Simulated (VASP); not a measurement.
# SrB3Pt (Pm-3m) in VASP: notebook, part 2 of 2

VASP 6.6.1.

**3. Relaxation of cell and atoms, PBE**

This run uses another cell than the first one, of 14.18 Å³/atom, 0.728 times its volume.

Contents of INCAR:

```
PREC = Accurate
ENCUT = 600
EDIFF = 1E-7
ISMEAR = 0
SIGMA = 0.1
LREAL = False
LASPH = True
NELM = 80
ALGO = Normal
ISIF = 3
LWAVE = False
LCHARG = False
GGA = PE
IBRION = 2
NSW = 90
EDIFFG = -0.04
```

Contents of KPOINTS:

```
regular mesh
0
Gamma
  4 4 4
```

Contents of POSCAR:

```
SrB3Pt
1.0
    4.1388511800      0.0000000000      0.0000000000
    0.0000000000      4.1388511800      0.0000000000
    0.0000000000      0.0000000000      4.1388511800
Sr B Pt
1 3 1
Direct
    0.0000000000      0.0000000000      0.0000000000
    0.5000000000      0.0000000000      0.0000000000
    0.0000000000      0.5000000000      0.0000000000
    0.0000000000      0.0000000000      0.5000000000
    0.5000000000      0.5000000000      0.5000000000
```

Potentials or basis: VASP PAW PBE potentials, release 64 (Sr_sv, B, Pt).

On the command line:

```bash
$ cat potpaw_PBE.64/Sr_sv/POTCAR potpaw_PBE.64/B/POTCAR potpaw_PBE.64/Pt/POTCAR > POTCAR
$ mpirun -np 1 vasp_std > vasp.out
```

OUTCAR:

```text
PREC = Accurate
   ENCUT = 600
   EDIFF = 1E-7
   ISMEAR = 0
   LREAL = False
   LASPH = True
   NELM = 80
   ISIF = 3
   GGA = PE
   IBRION = 2
   NSW = 90
   EDIFFG = -0.04

 ion  position               nearest neighbor table
   1  0.000  0.000  0.000-   2 2.07   3 2.07   4 2.07   4 2.07   3 2.07   2 2.07   5 3.58   5 3.58
                             5 3.58   5 3.58   5 3.58   5 3.58   5 3.58   5 3.58
   2  0.500  0.000  0.000-   1 2.07   1 2.07
   3  0.000  0.500  0.000-   1 2.07   1 2.07
   4  0.000  0.000  0.500-   1 2.07   1 2.07
   5  0.500  0.500  0.500-   1 3.58   1 3.58   1 3.58   1 3.58   1 3.58   1 3.58   1 3.58   1 3.58

  LATTYP: Found a simple cubic cell.
 ALAT       =     4.1388511800

  Lattice vectors:

 A1 = (   4.1388511800,   0.0000000000,   0.0000000000)
 A2 = (   0.0000000000,   4.1388511800,   0.0000000000)
 A3 = (   0.0000000000,   0.0000000000,   4.1388511800)

Analysis of symmetry for initial positions (statically):
=====================================================================
 Subroutine PRICEL returns:
 Original cell was already a primitive cell.

 Routine SETGRP: Setting up the symmetry group for a
 simple cubic supercell.

 Subroutine GETGRP returns: Found 48 space group operations
 (whereof 48 operations were pure point group operations)
 out of a pool of 48 trial point group operations.

The static configuration has the point symmetry O_h .

Analysis of symmetry for dynamics (positions and initial velocities):
=====================================================================
 Subroutine PRICEL returns:
 Original cell was already a primitive cell.

 Routine SETGRP: Setting up the symmetry group for a
 simple cubic supercell.

 Subroutine GETGRP returns: Found 48 space group operations
 (whereof 48 operations were pure point group operations)
 out of a pool of 48 trial point group operations.

The dynamic configuration has the point symmetry O_h .

 Subroutine INISYM returns: Found 48 space group operations
 (whereof 48 operations are pure point group operations),
 and found     1 'primitive' translations

----------------------------------------------------------------------------------------

                                     Primitive cell

  volume of cell :      70.8989

  direct lattice vectors                    reciprocal lattice vectors
     4.138851180  0.000000000  0.000000000     0.241612940  0.000000000  0.000000000
     0.000000000  4.138851180  0.000000000     0.000000000  0.241612940  0.000000000
     0.000000000  0.000000000  4.138851180     0.000000000  0.000000000  0.241612940

  length of vectors
     4.138851180  4.138851180  4.138851180     0.241612940  0.241612940  0.241612940

  position of ions in fractional coordinates (direct lattice)
     0.000000000  0.000000000  0.000000000
     0.500000000  0.000000000  0.000000000
     0.000000000  0.500000000  0.000000000
     0.000000000  0.000000000  0.500000000
     0.500000000  0.500000000  0.500000000

  ion indices of the primitive-cell ions
   primitive index   ion index
                 1           1
                 2           2
                 3           3
                 4           4
                 5           5

[... 31 lines left out ...]
  0.250000  0.250000  0.000000     12.000000
  0.500000  0.250000  0.000000     12.000000
  0.500000  0.500000  0.000000      3.000000
  0.250000  0.250000  0.250000      8.000000
  0.500000  0.250000  0.250000     12.000000
  0.500000  0.500000  0.250000      6.000000
  0.500000  0.500000  0.500000      1.000000
   k-points           NKPTS =     10   k-points in BZ     NKDIM =     10   number of bands    NBANDS=     18
   number of dos      NEDOS =    301   number of ions     NIONS =      5
   total plane-waves  NPLWV =  46656
   dimension x,y,z NGX =    36 NGY =   36 NGZ =   36
   dimension x,y,z NGXF=    72 NGYF=   72 NGZF=   72
   ions per type =               1   3   1
   NGX,Y,Z   is equivalent  to a cutoff of  14.46, 14.46, 14.46 a.u.
   NGXF,Y,Z  is equivalent  to a cutoff of  28.92, 28.92, 28.92 a.u.
 SYSTEM =  unknown system
   PREC   = accura    normal or accurate (medium, high low for compatibility)
   ISTART =      0    job   : 0-new  1-cont  2-samecut
   ICHARG =      2    charge: 1-file 2-atom 10-const
   ISPIN  =      1    spin polarized calculation?
   LNONCOLLINEAR =      F non collinear calculations
   LSORBIT =      F    spin-orbit coupling
   LASPH  =      T    aspherical Exc in radial PAW
   ENCUT  =  600.0 eV  44.10 Ry    6.64 a.u.   8.27  8.27  8.27*2*pi/ulx,y,z
   NELM   =     80;   NELMIN=  2; NELMDL= -5     # of ELM steps
   EDIFF  = 0.1E-06   stopping-criterion for ELM
   LREAL  =      F    real-space projection
   EDIFFG = -.4E-01   stopping-criterion for IOM
   NSW    =     90    number of steps for IOM
   IBRION =      2    ionic relax: 0-MD 1-quasi-New 2-CG
   NFREE  =      1    steps in history (QN), initial steepest desc. (CG)
   ISIF   =      3    stress and relaxation
   ISYM   =      2    0-nonsym 1-usesym 2-fastsym
   POTIM  = 0.5000    time-step for ionic-motion
   TEBEG  =    0.0;   TEEND  =   0.0 temperature during run
   PSTRESS=    0.0 pullay stress
   NELECT =      29.0000    total number of electrons
   NUPDOWN=      -1.0000    fix difference up-down
   EMIN   =  10.00;   EMAX   =-10.00  energy-range for DOS
   EFERMI =   0.00;   METHOD = LEGACY
   ISMEAR =     0;   SIGMA  =   0.10  broadening in eV -4-tet -1-fermi 0-gaus
   EFERMI_NEDOS =   21; number of points for ismear=-14 and -15
   IALGO  =     38    algorithm
   IMIX   =      4    mixing-type and parameters
     AMIX     =   0.40;   BMIX     =  1.00
     AMIX_MAG =   1.60;   BMIX_MAG =  1.00
  volume/ion in A,a.u.               =      14.18        95.69
  Fermi-wavevector in a.u.,A,eV,Ry     =   1.215237  2.296465 20.093100  1.476801
  Thomas-Fermi vector in A             =   2.350631
   LORBIT       =      0    0 simple, 1 ext, 2 COOP (PROOUT), +10 PAW based schemes
   GGA     = PE    functional components
   LHFCALC =     F    Hartree Fock is set to
   AEXX    =    0.0000 exact exchange contribution
   IVDW    =     0    specifies the selected vdW correction
   LEPSILON=     F    determine dielectric tensor
   LRPA    =     F    only Hartree local field effects (RPA)
 conjugate gradient relaxation of ions
 non-spin polarized calculation
 Gauss-broadening in eV      SIGMA  =   0.10
  energy-cutoff  :      600.00
  volume of cell :       70.90
 maximum number of plane-waves:      2392
 NGX is ok and might be reduce to    36
   NGX = 17   NGY = 17   NGZ = 17

--------------------------------------- Ionic step        1  -------------------------------------------

 number of electron      28.9999999 magnetization

 Free energy of the ion-electron system (eV)
  ---------------------------------------------------
  ext. energy  EPLUGINS =         0.00000000
  ---------------------------------------------------
  free energy    TOTEN  =       -11.57894673 eV

  energy without entropy =      -11.54663534  energy(sigma->0) =      -11.56279104

------------------------ aborting loop because EDIFF is reached ----------------------------------------

  FORCE on cell =-STRESS in cart. coord.  units (eV):
  Direction    XX          YY          ZZ          XY          YZ          ZX
  --------------------------------------------------------------------------------------
  -------------------------------------------------------------------------------------
  Total        5.4968845      5.4968845      5.4968845      0.0000000      0.0000000     -0.0000000
  in kB      124.2189244    124.2189244    124.2189244      0.0000000      0.0000000     -0.0000000
  external PRESSURE =     124.2189244 kB  Pullay stress =       0.0000000 kB
[... 26 lines left out ...]
--------------------------------------- Ionic step        2  -------------------------------------------

 number of electron      29.0000001 magnetization

 E-fermi :   3.2382     XC(G=0): -10.3278

 val. band max:        3.2032199505   @ k =   0.2500   0.0000   0.0000
 cond. band min:       3.3494530726   @ k =   0.5000   0.5000   0.0000
 fundamental gap:      0.1462331222
 Fermi energy:         3.2382318927

 k-point     1 :       0.0000    0.0000    0.0000
  band No.  band energies     occupation
      1     -30.2010      2.00000
      2     -13.0185      2.00000
      3     -13.0185      2.00000
      4     -13.0184      2.00000
      5      -4.5098      2.00000
      6      -1.9855      2.00000
[... 276 lines left out ...]
--------------------------------------- Ionic step        4  -------------------------------------------

 number of electron      28.9999997 magnetization

 Free energy of the ion-electron system (eV)
  ---------------------------------------------------
  ext. energy  EPLUGINS =         0.00000000
  ---------------------------------------------------
  free energy    TOTEN  =       -12.44538353 eV

  energy without entropy =      -12.43665609  energy(sigma->0) =      -12.44101981

 E-fermi :   2.0934     XC(G=0):  -9.5652

 val. band max:        1.9916233687   @ k =   0.5000   0.0000   0.0000
 cond. band min:       2.1994636661   @ k =   0.2500   0.0000   0.0000
 fundamental gap:      0.2078402973
 Fermi energy:         2.0934103329

 k-point     1 :       0.0000    0.0000    0.0000
  band No.  band energies     occupation
      1     -31.4170      2.00000
      2     -14.0041      2.00000
      3     -14.0041      2.00000
      4     -14.0041      2.00000
      5      -5.1877      2.00000
      6      -2.9709      2.00000
[... 231 lines left out ...]
  FREE ENERGIE OF THE ION-ELECTRON SYSTEM (eV)
  ---------------------------------------------------
  free  energy   TOTEN  =       -12.4453835316 eV

  energy  without entropy=      -12.4366560909  energy(sigma->0) =      -12.44101981

 reached required accuracy - stopping structural energy minimisation
```

It took 42 s on 1 thread of Intel Xeon 6975P-C (Granite Rapids), shared host; peak memory 0.22 GiB.

What came out:

| Item | Value |
| --- | --- |
| Free energy | -12.4454 eV |
| Relaxed volume | 19.67 Å³/atom |
| Relaxed cell | a = 4.616 Å, b = 4.616 Å, c = 4.616 Å, α = 90.00°, β = 90.00°, γ = 90.00° |
| Space group after relaxing (to 0.05 Å) | Pm-3m (No. 221) |
| Energy gained by relaxing | 173.3 meV/atom |
| Ionic steps | 4 |
| Pressure after relaxing | 0.0 GPa |

The path:
```tsv
step	energy change (eV)	largest force (eV/Å)	pressure (GPa)	volume (Å³)
1	0.0000	0.0000	12.42	70.90
2	-0.6342	0.0000	5.04	82.79
3	-0.8631	0.0000	-0.52	100.41
4	-0.8664	0.0000	0.01	98.35
```

Final structure:
```
Sr B Pt
1.0
     4.61591    0.00000    0.00000
     0.00000    4.61591    0.00000
     0.00000    0.00000    4.61591
Sr B Pt
1 3 1
Direct
  0.00000 0.00000 0.00000
  0.50000 0.00000 0.00000
  0.00000 0.50000 0.00000
  0.00000 0.00000 0.50000
  0.50000 0.50000 0.50000
```

Levels at points of the mesh, in eV from the Fermi level:
```tsv
k point	band 12	band 13	band 14	band 15	band 16	band 17	band 18
(0.00, 0.00, 0.00)	-1.08	0.13	0.13	0.13	1.36	1.93	1.93
(0.50, 0.00, 0.00)	-1.12	-0.59	-0.30	-0.10	-0.10	1.99	1.99
(0.50, 0.50, 0.00)	-1.05	-0.97	-0.48	-0.22	0.86	1.26	1.26
(0.50, 0.50, 0.50)	-0.99	-0.81	-0.61	-0.61	-0.61	-0.45	-0.21
```

Caveat: the k points lie up to 0.34 Å⁻¹ apart in the final cell; the volume moved by over 15 % at a fixed basis, so the end points are rough; the bands computed are all filled at some k points, so no gap is given; spin-orbit coupling is left out, which moves the levels of the heavy elements.

Checking the settings:

The output of one of the VASP runs behind these results (SrB3Pt, PBE, 4×4×4 mesh) holds a warning:

```
Your highest band is occupied at some k-points! Unless you are
performing a calculation for an insulator or semiconductor, without
unoccupied bands, you have included TOO FEW BANDS!! Please increase
the parameter NBANDS in file INCAR to ensure that the highest band
is unoccupied at all k-points. It is always recommended to include
a few unoccupied bands to accelerate the convergence of
molecular-dynamics runs (even for insulators or semiconductors),
since the presence of unoccupied bands improves wavefunction
prediction and helps to suppress 'band-crossings'.
```

With 18 bands the highest one wasn't always empty. A run without an empty band can't tell whether further states should be occupied, and if they should, its results are off.

The run was repeated with this line in the INCAR, and nothing else changed:

```
NBANDS = 26
```

The warning no longer appears.

|  | first run | second run |
| --- | --- | --- |
| energy per atom, σ → 0 (eV) | -2.4882 | -2.4910 |
| relaxed volume per atom (Å³) | 19.67 | 19.73 |
| relaxed length of the first cell vector (Å) | 4.616 | 4.621 |

With the change the energy per atom falls by 0.0028 eV. As far as this setting goes, the second run's values are the better ones. But the second run ends far from its input cell, whose plane waves it kept, so it should be relaxed again from there. The other settings and the input cell are as before, and weren't tested.

Both runs used VASP 6.6.1, the later one in a build with local bug fixes that don't change this comparison. The second took 73 s on one core of an Intel Xeon 6975P-C, on a shared host.
